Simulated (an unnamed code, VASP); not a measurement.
# Mo2N in two plane-wave programs

Wanted: the spread between two codes on one cell, functional and k mesh. The cell is taken from a series of runs on this material, whose earlier steps may have relaxed, scaled, displaced or heated it; both programs get it as it stands.

Method: plane waves, with VASP 6.6.1 beside it; PBE, in the unnamed code.

**1. The starting structure**

The cell holds 3 atoms: 1 N and 2 Mo. Its edges and angles: a = 2.941 Å, b = 2.941 Å, c = 28.600 Å, α = 90.0°, β = 90.0°, γ = 120.0°. Vacuum lies along c.

Coordinates:

```cif
data_structure
_symmetry_space_group_name_H-M 'P 1'
_symmetry_Int_Tables_number 1
_cell_length_a 2.9412
_cell_length_b 2.9412
_cell_length_c 28.6000
_cell_angle_alpha 90.000
_cell_angle_beta 90.000
_cell_angle_gamma 120.000
_cell_volume 214.26
loop_
_atom_site_label
_atom_site_type_symbol
_atom_site_fract_x
_atom_site_fract_y
_atom_site_fract_z
_atom_site_occupancy
N1 N 0.00000 0.00000 0.34965 1
Mo2 Mo 0.33333 0.66667 0.39389 1
Mo3 Mo 0.66667 0.33333 0.30541 1
```

**2. VASP: zone-centre phonons, PBE**

Second derivatives magnify differences that forces hide, and they need a tight electronic threshold.

Lines of VASP's logs that name or quote its potential files are left out.

Input file INCAR:

```
SYSTEM = Mo2N
PREC = Accurate
ENCUT = 600
EDIFF = 1E-08
NELM = 120
ISMEAR = 1
SIGMA = 0.2
LREAL = .FALSE.
ALGO = Normal
GGA = PE
NBANDS = 22
LASPH = .TRUE.
LORBIT = 11
LWAVE = .FALSE.
LCHARG = .FALSE.
ISIF = 2
LDIPOL = .TRUE.
IDIPOL = 3
DIPOL = 0.5 0.5 0.35
LVHAR = .TRUE.
IBRION = 8
GGA_COMPAT = .FALSE.
NELMDL = -8
KPAR = 2
```

Input file POSCAR:

```
Mo2N
1.0
    2.9412027144      0.0000000000      0.0000000000
   -1.4706013572      2.5471562683      0.0000000000
    0.0000000000      0.0000000000     28.6000000000
N Mo
1 2
Direct
    0.0000000000      0.0000000000      0.3496503497
    0.3333333333      0.6666666667      0.3938895280
    0.6666666667      0.3333333333      0.3054111713
```

Input file KPOINTS:

```
Automatic mesh
0
Gamma
18 18 1
0 0 0
```

PAW data sets: N and Mo_sv (PBE family, release 64).

Command:

```sh
mpirun -np 2 vasp_std
```

Numbers of over 12 decimals in the logs are rounded to 6 here.

Output:

```text
[banner, memory and clock lines left out]
running    2 mpi-ranks, on    1 nodes
 distrk:  each k-point on    1 cores,    2 groups
 distr:  one band on    1 cores,    1 groups

 POSCAR found type information on POSCAR N Mo
 POSCAR found :  2 types and       3 ions
 LDA part: xc-table for (Slater+PW92), standard interpolation
 POSCAR, INCAR and KPOINTS ok, starting setup
 FFT: planning ... GRIDC
 FFT: planning ... GRID_SOFT
 FFT: planning ... GRID
 WAVECAR not read
 entering main loop
       N       E                     dE             d eps       ncg     rms          rms(c)
DAV:   1     0.301589352778E+03    0.30159E+03   -0.19510E+04  2228   0.132E+03
DAV:   2    -0.105268222005E+02   -0.31212E+03   -0.30122E+03  2052   0.346E+02
DAV:   3    -0.308997499538E+02   -0.20373E+02   -0.19412E+02  2060   0.773E+01
DAV:   4    -0.317562786462E+02   -0.85653E+00   -0.80733E+00  2016   0.141E+01
DAV:   5    -0.317911651881E+02   -0.34887E-01   -0.34620E-01  2092   0.232E+00
DAV:   6    -0.317920119459E+02   -0.84676E-03   -0.84541E-03  2144   0.330E-01
DAV:   7    -0.317920330413E+02   -0.21095E-04   -0.21094E-04  2118   0.401E-02
DAV:   8    -0.317920334293E+02   -0.38792E-06   -0.38791E-06  2126   0.538E-03    0.286E+01
DAV:   9    -0.284393054819E+02    0.33527E+01   -0.24938E+01  1876   0.334E+01    0.833E+00
DAV:  10    -0.280345009861E+02    0.40480E+00   -0.36062E+00  1868   0.116E+01    0.655E+00
DAV:  11    -0.279027180037E+02    0.13178E+00   -0.61957E-01  1832   0.589E+00    0.458E-01
DAV:  12    -0.279017932809E+02    0.92472E-03   -0.31873E-02  1862   0.139E+00    0.240E-01
DAV:  13    -0.279011658975E+02    0.62738E-03   -0.18631E-03  2092   0.353E-01    0.927E-02
DAV:  14    -0.279009235852E+02    0.24231E-03   -0.31157E-04  1978   0.116E-01    0.316E-02
[...]
DAV:  22    -0.279011218523E+02   -0.12838E-04   -0.63551E-07  1470   0.149E-03    0.375E-04
DAV:  23    -0.279011273286E+02   -0.54763E-05   -0.14304E-07  1422   0.749E-04    0.315E-04
DAV:  24    -0.279011308861E+02   -0.35575E-05   -0.14272E-07  1392   0.552E-04    0.126E-04
DAV:  25    -0.279011318164E+02   -0.93029E-06   -0.30127E-08  1296   0.377E-04    0.466E-05
DAV:  26    -0.279011319808E+02   -0.16434E-06   -0.29179E-09  1160   0.177E-04    0.188E-05
DAV:  27    -0.279011320279E+02   -0.47106E-07   -0.67228E-10  1078   0.841E-05    0.679E-06
DAV:  28    -0.279011320404E+02   -0.12541E-07   -0.84201E-11  1060   0.486E-05    0.300E-06
DAV:  29    -0.279011320433E+02   -0.28872E-08    0.17876E-10   940   0.282E-05
   1 F= -.27901132E+02 E0= -.27900819E+02  d E =-.940303E-03
 Linear response reoptimize wavefunctions to high precision
DAV:   1    -0.279011320449E+02   -0.16516E-08    0.24690E-10  1012   0.159E-05
DAV:   2    -0.279011320449E+02    0.50932E-10    0.27655E-10   904   0.626E-06
 Linear response DOF=           4
 Linear response progress:
  Degree of freedom:   1/  4
       N       E                     dE             d eps       ncg     rms          rms(c)
RMM:   1    -0.239788799680E+00   -0.23979E+00    0.66649E-02  8552   0.241E+00
RMM:   2    -0.226319201303E+00    0.13470E-01   -0.21733E-02  6352   0.611E-01    0.295E-01
RMM:   3    -0.227537277274E+00   -0.12181E-02   -0.34771E-03  6759   0.211E-01    0.158E-01
RMM:   4    -0.229059157528E+00   -0.15219E-02   -0.71542E-04  6597   0.132E-01    0.268E-02
RMM:   5    -0.229074632886E+00   -0.15475E-04   -0.66990E-05  7682   0.354E-02    0.666E-03
RMM:   6    -0.229021252469E+00    0.53380E-04   -0.61482E-06  7514   0.884E-03    0.237E-03
RMM:   7    -0.229017516305E+00    0.37362E-05   -0.35430E-07  7200   0.304E-03    0.509E-04
RMM:   8    -0.229025184004E+00   -0.76677E-05   -0.33164E-07  8021   0.112E-03    0.256E-04
RMM:   9    -0.229024272513E+00    0.91149E-06   -0.22481E-08  7685   0.379E-04    0.277E-05
RMM:  10    -0.229024280085E+00   -0.75718E-08   -0.11133E-07  8321   0.130E-04    0.163E-05
RMM:  11    -0.229024329956E+00   -0.49871E-07   -0.25379E-08  7715   0.640E-05    0.599E-06
RMM:  12    -0.229024304349E+00    0.25607E-07   -0.51778E-08  7768   0.401E-05    0.196E-06
RMM:  13    -0.229024296405E+00    0.79434E-08   -0.21793E-08  7410   0.297E-05    0.109E-06
 first order change of Fermi-energy   0.68196E-02
 force on displaced ion       1 direction 1 :  -0.635   0.000   0.000
 Linear response progress:
  Degree of freedom:   2/  4
       N       E                     dE             d eps       ncg     rms          rms(c)
RMM:   1    -0.309035203780E+00   -0.30904E+00   -0.99901E-02  4690   0.316E+00
RMM:   2    -0.279883662383E+00    0.29152E-01   -0.40316E-02  2508   0.104E+00    0.902E-01
RMM:   3    -0.459139111231E+00   -0.17926E+00   -0.35031E-01  3353   0.180E+00    0.238E+00
RMM:   4    -0.259976841252E+00    0.19916E+00   -0.12562E-01  2925   0.149E+00    0.384E-01
RMM:   5    -0.262563032896E+00   -0.25862E-02   -0.84165E-03  2659   0.348E-01    0.256E-01
RMM:   6    -0.261519542280E+00    0.10435E-02   -0.11038E-03  2268   0.194E-01    0.174E-02
RMM:   7    -0.261551670582E+00   -0.32128E-04   -0.17866E-04  2894   0.471E-02    0.821E-03
RMM:   8    -0.261540770609E+00    0.10900E-04   -0.18924E-05  2780   0.111E-02    0.271E-03
RMM:   9    -0.261557199042E+00   -0.16428E-04    0.97443E-07  2743   0.470E-03    0.189E-03
RMM:  10    -0.261570847976E+00   -0.13649E-04   -0.68507E-07  2903   0.238E-03    0.981E-04
RMM:  11    -0.261581666490E+00   -0.10819E-04    0.12923E-07  2680   0.202E-03    0.457E-04
RMM:  12    -0.261581373224E+00    0.29327E-06    0.11710E-06  2783   0.951E-04    0.275E-04
RMM:  13    -0.261578229472E+00    0.31438E-05   -0.94224E-07  3043   0.997E-04    0.138E-04
RMM:  14    -0.261576239932E+00    0.19895E-05   -0.14955E-08  2888   0.414E-04    0.981E-05
[...]
RMM:  18    -0.261573226097E+00    0.24981E-07   -0.11237E-07  2988   0.746E-05    0.801E-06
RMM:  19    -0.261573301956E+00   -0.75859E-07   -0.22109E-08  2912   0.586E-05    0.856E-06
RMM:  20    -0.261573551012E+00   -0.24906E-06   -0.29564E-08  2702   0.715E-05    0.674E-06
RMM:  21    -0.261573683127E+00   -0.13212E-06    0.38830E-09  2442   0.400E-05    0.493E-06
RMM:  22    -0.261573826862E+00   -0.14374E-06   -0.11601E-08  2408   0.434E-05    0.616E-07
RMM:  23    -0.261573838229E+00   -0.11367E-07   -0.28209E-09  2498   0.250E-05    0.462E-07
RMM:  24    -0.261573850940E+00   -0.12710E-07   -0.12446E-08  2399   0.242E-05    0.161E-07
RMM:  25    -0.261573850703E+00    0.23626E-09   -0.46641E-09  1514   0.223E-05    0.139E-07
 first order change of Fermi-energy  -0.34712E-01
 force on displaced ion       1 direction 3 :   0.000  -0.000   3.196
 Linear response progress:
  Degree of freedom:   3/  4
       N       E                     dE             d eps       ncg     rms          rms(c)
RMM:   1    -0.749341319997E+00   -0.74934E+00    0.37501E+00  7605   0.207E+01
RMM:   2    -0.546896790131E+00    0.20244E+00   -0.30428E-01 10493   0.393E+00    0.209E-01
RMM:   3    -0.545757323653E+00    0.11395E-02   -0.10841E-02 14354   0.601E-01    0.121E-01
RMM:   4    -0.544320708631E+00    0.14366E-02   -0.17382E-03 15395   0.219E-01    0.374E-02
RMM:   5    -0.544187348525E+00    0.13336E-03   -0.36635E-04 16611   0.755E-02    0.874E-03
RMM:   6    -0.544283068542E+00   -0.95720E-04   -0.32684E-04 15021   0.336E-02    0.129E-02
RMM:   7    -0.544322399642E+00   -0.39331E-04   -0.44732E-04 14516   0.207E-02    0.334E-03
RMM:   8    -0.544425532568E+00   -0.10313E-03   -0.32713E-04 14194   0.146E-02    0.142E-03
RMM:   9    -0.544426900890E+00   -0.13683E-05   -0.18350E-04 15714   0.694E-03    0.287E-04
RMM:  10    -0.544423587151E+00    0.33137E-05   -0.12046E-04 15675   0.392E-03    0.153E-04
RMM:  11    -0.544423158204E+00    0.42895E-06   -0.79925E-05 16047   0.241E-03    0.143E-04
RMM:  12    -0.544424992565E+00   -0.18344E-05   -0.52704E-05 15171   0.170E-03    0.686E-05
RMM:  13    -0.544426401475E+00   -0.14089E-05   -0.33062E-05 15951   0.114E-03    0.546E-05
RMM:  14    -0.544427355715E+00   -0.95424E-06   -0.20916E-05 15852   0.774E-04    0.394E-05
RMM:  15    -0.544428253214E+00   -0.89750E-06   -0.13742E-05 15538   0.557E-04    0.172E-05
RMM:  16    -0.544428548808E+00   -0.29559E-06   -0.87647E-06 17007   0.386E-04    0.980E-06
RMM:  17    -0.544428651500E+00   -0.10269E-06   -0.59714E-06 16867   0.272E-04    0.101E-05
RMM:  18    -0.544428971722E+00   -0.32022E-06   -0.39413E-06 15203   0.217E-04    0.166E-06
RMM:  19    -0.544428780142E+00    0.19158E-06   -0.26866E-06 13873   0.164E-04    0.134E-05
RMM:  20    -0.544428694912E+00    0.85230E-07   -0.19017E-06 14353   0.130E-04    0.224E-05
RMM:  21    -0.544428961024E+00   -0.26611E-06   -0.13893E-06 13588   0.119E-04    0.996E-06
RMM:  22    -0.544428987865E+00   -0.26841E-07   -0.88934E-07 17104   0.919E-05    0.998E-06
RMM:  23    -0.544429026832E+00   -0.38968E-07   -0.63221E-07 15972   0.794E-05    0.867E-06
RMM:  24    -0.544429028306E+00   -0.14735E-08   -0.41990E-07 12909   0.704E-05    0.943E-06
 first order change of Fermi-energy   0.27773E-03
 force on displaced ion       2 direction 1 :  -2.366   0.003   0.002
 Linear response progress:
  Degree of freedom:   4/  4
       N       E                     dE             d eps       ncg     rms          rms(c)
RMM:   1    -0.110472385481E+01   -0.11047E+01    0.37873E+00  2070   0.206E+01
RMM:   2    -0.902562779778E+00    0.20216E+00   -0.37478E-01  2384   0.410E+00    0.173E+00
RMM:   3    -0.217645916006E+01   -0.12739E+01   -0.16064E+00  3114   0.493E+00    0.661E+00
RMM:   4    -0.758576399998E+00    0.14179E+01   -0.75843E-01  3263   0.368E+00    0.584E-01
RMM:   5    -0.755316330422E+00    0.32601E-02   -0.64392E-02  3351   0.100E+00    0.195E-01
RMM:   6    -0.756282716277E+00   -0.96639E-03   -0.94946E-03  3472   0.395E-01    0.473E-02
RMM:   7    -0.756674476774E+00   -0.39176E-03   -0.24525E-03  3596   0.156E-01    0.270E-02
RMM:   8    -0.756709817382E+00   -0.35341E-04   -0.27344E-04  3258   0.738E-02    0.128E-02
RMM:   9    -0.756766621146E+00   -0.56804E-04    0.90061E-05  3165   0.404E-02    0.809E-03
RMM:  10    -0.756852835103E+00   -0.86214E-04    0.12314E-04  3467   0.205E-02    0.491E-03
RMM:  11    -0.756877462938E+00   -0.24628E-04    0.16130E-04  3160   0.123E-02    0.160E-03
RMM:  12    -0.756913453499E+00   -0.35991E-04    0.12155E-04  3209   0.768E-03    0.113E-03
RMM:  13    -0.756924229322E+00   -0.10776E-04    0.10374E-04  3105   0.530E-03    0.601E-04
RMM:  14    -0.756925512595E+00   -0.12833E-05    0.56835E-05  3271   0.321E-03    0.561E-04
[...]
RMM:  22    -0.756901453502E+00   -0.86129E-06    0.29347E-07  3342   0.129E-04    0.983E-06
RMM:  23    -0.756902584349E+00   -0.11308E-05    0.10838E-07  3144   0.125E-04    0.617E-06
RMM:  24    -0.756902799264E+00   -0.21491E-06   -0.53499E-08  3156   0.937E-05    0.236E-06
RMM:  25    -0.756902877185E+00   -0.77922E-07    0.69028E-08  3124   0.757E-05    0.276E-06
RMM:  26    -0.756902875197E+00    0.19886E-08   -0.10814E-07  3275   0.655E-05    0.272E-06
RMM:  27    -0.756902845251E+00    0.29946E-07   -0.53249E-08  3354   0.608E-05    0.155E-06
RMM:  28    -0.756902817189E+00    0.28062E-07   -0.45389E-08  3353   0.587E-05    0.301E-07
RMM:  29    -0.756902815939E+00    0.12500E-08   -0.54768E-08  2368   0.554E-05    0.506E-07
 first order change of Fermi-energy  -0.70970E-01
 force on displaced ion       2 direction 3 :   0.000   0.000 -41.889
 Linear response finished
```

Parts of OUTCAR (step 2):

```text
ion  position               nearest neighbor table
   1  0.000  0.000  0.350-   2 2.12   2 2.12   2 2.12   3 2.12   3 2.12   3 2.12
   2  0.333  0.667  0.394-   1 2.12   1 2.12   1 2.12   3 3.05   3 3.05   3 3.05
   3  0.667  0.333  0.305-   1 2.12   1 2.12   1 2.12   2 3.05   2 3.05   2 3.05

  LATTYP: Found a hexagonal cell.
 ALAT       =     2.9412027144
 C/A-ratio  =     9.7239132345

 Subroutine GETGRP returns: Found 12 space group operations
 (whereof  6 operations were pure point group operations)

The static configuration has the point symmetry C_3v.
 The point group associated with its full space group is D_3d.

 Found     37 irreducible k-points:

   k-points           NKPTS =     37   k-points in BZ     NKDIM =     37   number of bands    NBANDS=     22

   dimension x,y,z NGX =    24 NGY =   24 NGZ =  240
   dimension x,y,z NGXF=    48 NGYF=   48 NGZF=  480

   ENCUT  =  600.0 eV  44.10 Ry    6.64 a.u.   5.87  5.87 57.12*2*pi/ulx,y,z

   NELECT =      33.0000    total number of electrons

 k-points in reciprocal lattice and weights: Automatic mesh
   0.00000000  0.00000000  0.00000000       0.003
   0.05555556 -0.00000000  0.00000000       0.019
   0.11111111 -0.00000000  0.00000000       0.019
   0.16666667 -0.00000000  0.00000000       0.019
   0.22222222 -0.00000000  0.00000000       0.019
   0.27777778  0.00000000  0.00000000       0.019
   0.33333333 -0.00000000  0.00000000       0.019
   0.38888889 -0.00000000  0.00000000       0.019
   0.44444444 -0.00000000  0.00000000       0.019
[...]
0.33333333  0.27777778  0.00000000       0.037
   0.33333333  0.33333333  0.00000000       0.006

 dipolmoment           0.000000      0.000000      0.000000 electrons x Angstroem

 average (electrostatic) potential at core
       1 -72.8659       2 -84.1564       3 -84.1565

  Total       -3.3147635     -3.3147635      0.0486629      0.0000000      0.0000000      0.0000000
  in kB      -24.7865766    -24.7865766      0.3638833      0.0000000      0.0000000      0.0000000
  external PRESSURE =     -16.4030900 kB  Pullay stress =       0.0000000 kB

  energy-cutoff  :      600.00
  volume of cell :      214.26
      direct lattice vectors                 reciprocal lattice vectors
     2.941202714  0.000000000  0.000000000     0.339996966  0.196297340  0.000000000
    -1.470601357  2.547156268  0.000000000     0.000000000  0.392594680  0.000000000
     0.000000000  0.000000000 28.600000000     0.000000000  0.000000000  0.034965035

 POSITION                                       TOTAL-FORCE (eV/Angst)
 -----------------------------------------------------------------------------------
      0.00000      0.00000     10.00000         0.000000      0.000000      0.000000
     -0.00000      1.69810     11.26524        -0.000000      0.000000      0.043370
      1.47060      0.84905      8.73476         0.000000     -0.000000     -0.043370
 -----------------------------------------------------------------------------------
    total drift:                                0.000000      0.000000      0.000036

 Eigenvectors and eigenvalues of the dynamical matrix
 ----------------------------------------------------

   1 f  =   19.705943 THz   123.816094 2PiTHz  657.319517 cm-1    81.497197 meV
             X         Y         Z           dx          dy          dz
      0.000000  0.000000 10.000000    -0.000000   -0.000000   -0.572623
     -0.000000  1.698104 11.265241    -0.000000   -0.000000    0.579699
      1.470601  0.849052  8.734759     0.000000    0.000000    0.579699

   2 f  =    6.462336 THz    40.604054 2PiTHz  215.560325 cm-1    26.726062 meV
             X         Y         Z           dx          dy          dz
      0.000000  0.000000 10.000000    -0.000000   -0.000000    0.000000
     -0.000000  1.698104 11.265241    -0.000000   -0.000000    0.707107
      1.470601  0.849052  8.734759     0.000000    0.000000   -0.707107

   3 f  =    3.442979 THz    21.632878 2PiTHz  114.845433 cm-1    14.239012 meV
             X         Y         Z           dx          dy          dz
      0.000000  0.000000 10.000000     0.966948    0.000002   -0.000000
     -0.000000  1.698104 11.265241    -0.180292   -0.000000   -0.000000
      1.470601  0.849052  8.734759    -0.180292   -0.000000   -0.000000

   4 f  =    3.442979 THz    21.632878 2PiTHz  114.845433 cm-1    14.239012 meV
             X         Y         Z           dx          dy          dz
      0.000000  0.000000 10.000000     0.000002   -0.966948   -0.000000
     -0.000000  1.698104 11.265241    -0.000000    0.180292   -0.000000
      1.470601  0.849052  8.734759    -0.000000    0.180292    0.000000

   5 f  =    3.359413 THz    21.107814 2PiTHz  112.057955 cm-1    13.893409 meV
             X         Y         Z           dx          dy          dz
      0.000000  0.000000 10.000000     0.000000   -0.000000    0.000000
     -0.000000  1.698104 11.265241    -0.707107   -0.000002   -0.000000
      1.470601  0.849052  8.734759     0.707107    0.000002    0.000000

   6 f  =    3.359413 THz    21.107814 2PiTHz  112.057955 cm-1    13.893409 meV
             X         Y         Z           dx          dy          dz
      0.000000  0.000000 10.000000    -0.000000   -0.000000    0.000000
     -0.000000  1.698104 11.265241    -0.000002    0.707107    0.000000
      1.470601  0.849052  8.734759     0.000002   -0.707107   -0.000000

   7 f/i=    0.020691 THz     0.130007 2PiTHz    0.690187 cm-1     0.085572 meV
             X         Y         Z           dx          dy          dz
      0.000000  0.000000 10.000000     0.014160    0.254578   -0.000000
     -0.000000  1.698104 11.265241     0.037970    0.682681   -0.000000
      1.470601  0.849052  8.734759     0.037970    0.682681    0.000000

   8 f/i=    0.020691 THz     0.130007 2PiTHz    0.690187 cm-1     0.085572 meV
             X         Y         Z           dx          dy          dz
      0.000000  0.000000 10.000000    -0.254578    0.014160    0.000000
     -0.000000  1.698104 11.265241    -0.682681    0.037970    0.000000
      1.470601  0.849052  8.734759    -0.682681    0.037970    0.000000

   9 f/i=   16.506189 THz   103.711445 2PiTHz  550.587204 cm-1    68.264082 meV
             X         Y         Z           dx          dy          dz
      0.000000  0.000000 10.000000    -0.000000    0.000000    0.819818
     -0.000000  1.698104 11.265241    -0.000000    0.000000    0.404906
      1.470601  0.849052  8.734759    -0.000000    0.000000    0.404906

 ELASTIC MODULI CONTR FROM IONIC RELAXATION (kBar)
 Direction    XX          YY          ZZ          XY          YZ          ZX
 --------------------------------------------------------------------------------
 XX        -213.4528   -178.3369   -256.1472     -0.0000     20.5425      0.0000
 YY        -178.3369   -213.4528   -256.1472     -0.0000    -20.5425      0.0000
 ZZ        -256.1472   -256.1472   -334.9318     -0.0000      0.0000      0.0000
 XY          -0.0000     -0.0000     -0.0000    -17.5579     -0.0000     34.3160
 YZ          20.5425    -20.5425      0.0000     -0.0000    -24.0343      0.0000
 ZX           0.0000      0.0000      0.0000     34.3160      0.0000    -67.0687
 --------------------------------------------------------------------------------

 vacuum level on the upper side and lower side of the slab         3.075         3.075
```

This run has no spin polarisation, so a moment on Mo, if there is one, isn't seen. Its electron count is odd, so without a moment it is a metal by construction. Energies printed during the response cycles are not total energies of the cell.

**A fault in the set-up: the dipole correction in a response run**

The input of VASP's phonon run in step 2 combines linear response (IBRION = 8) with the dipole correction (LDIPOL). VASP doesn't warn of that, but in this version the combination can spoil the modes that move atoms along the normal. The modes show it: a free slab can be moved in any direction at no cost, so three of them must be zero, yet only two lie within 10 cm⁻¹ of zero.

The rerun leaves the dipole correction out. Changes to INCAR:

```diff
-LDIPOL = .TRUE.
-IDIPOL = 3
-DIPOL = 0.5 0.5 0.35
-LVHAR = .TRUE.
-KPAR = 2
+KPAR = 8
```

KPAR shares the k points among the ranks. The runs side by side:

| run | LDIPOL |
| --- | --- |
| first run | on |
| rerun | off |
| finite displacements | on |

The modes in cm⁻¹, with imaginary ones negative and each column sorted, so that a row need not be the same vibration throughout:

| no. | first run | rerun | finite displacements |
| --- | --- | --- | --- |
| 1 | -550.6 | -0.8 | -0.5 |
| 2 | -0.7 | -0.8 | -0.5 |
| 3 | -0.7 | -0.1 | -0.1 |
| 4 | 112.1 | 112.0 | 109.2 |
| 5 | 112.1 | 112.0 | 109.2 |
| 6 | 114.8 | 114.8 | 111.5 |
| 7 | 114.8 | 114.8 | 111.5 |
| 8 | 215.6 | 215.8 | 215.5 |
| 9 | 657.3 | 607.4 | 607.4 |

Finite displacements (IBRION = 6) are an independent check, and do work with the dipole correction. Row by row, the rerun and that check differ by at most 3.4 cm⁻¹. Differences are taken before rounding. The first run was on 2 MPI ranks of AMD EPYC 9R45 (Zen 5), shared host. The new runs used another build of VASP 6.6.1, on 8 MPI ranks of AMD EPYC (Zen 3) in a virtual machine, shared host.

Row by row, the first run and the rerun differ most at no. 1 (-550.6 against -0.8 cm⁻¹) and no. 9 (657.3 against 607.4 cm⁻¹). These values supersede the first ones. Other numbers and conclusions above still rest on the first settings, and may be off too.

(Continued in part 2 of 2.)

[Lines on the potential files, build, host, timing and source positions are cut from VASP's logs without a mark.]

[Logs are printed without paths, hosts, clocks, repeated set-up lines and the standing remarks that a program may print on its own settings, such as how far it seeks lower states.]

[Hosts, paths, dates, database ids (printed as entryN), source tags and the programs' standing remarks are cut or masked in the printed files.]

[VASP runs that did not converge can be left out without a line of their own.]
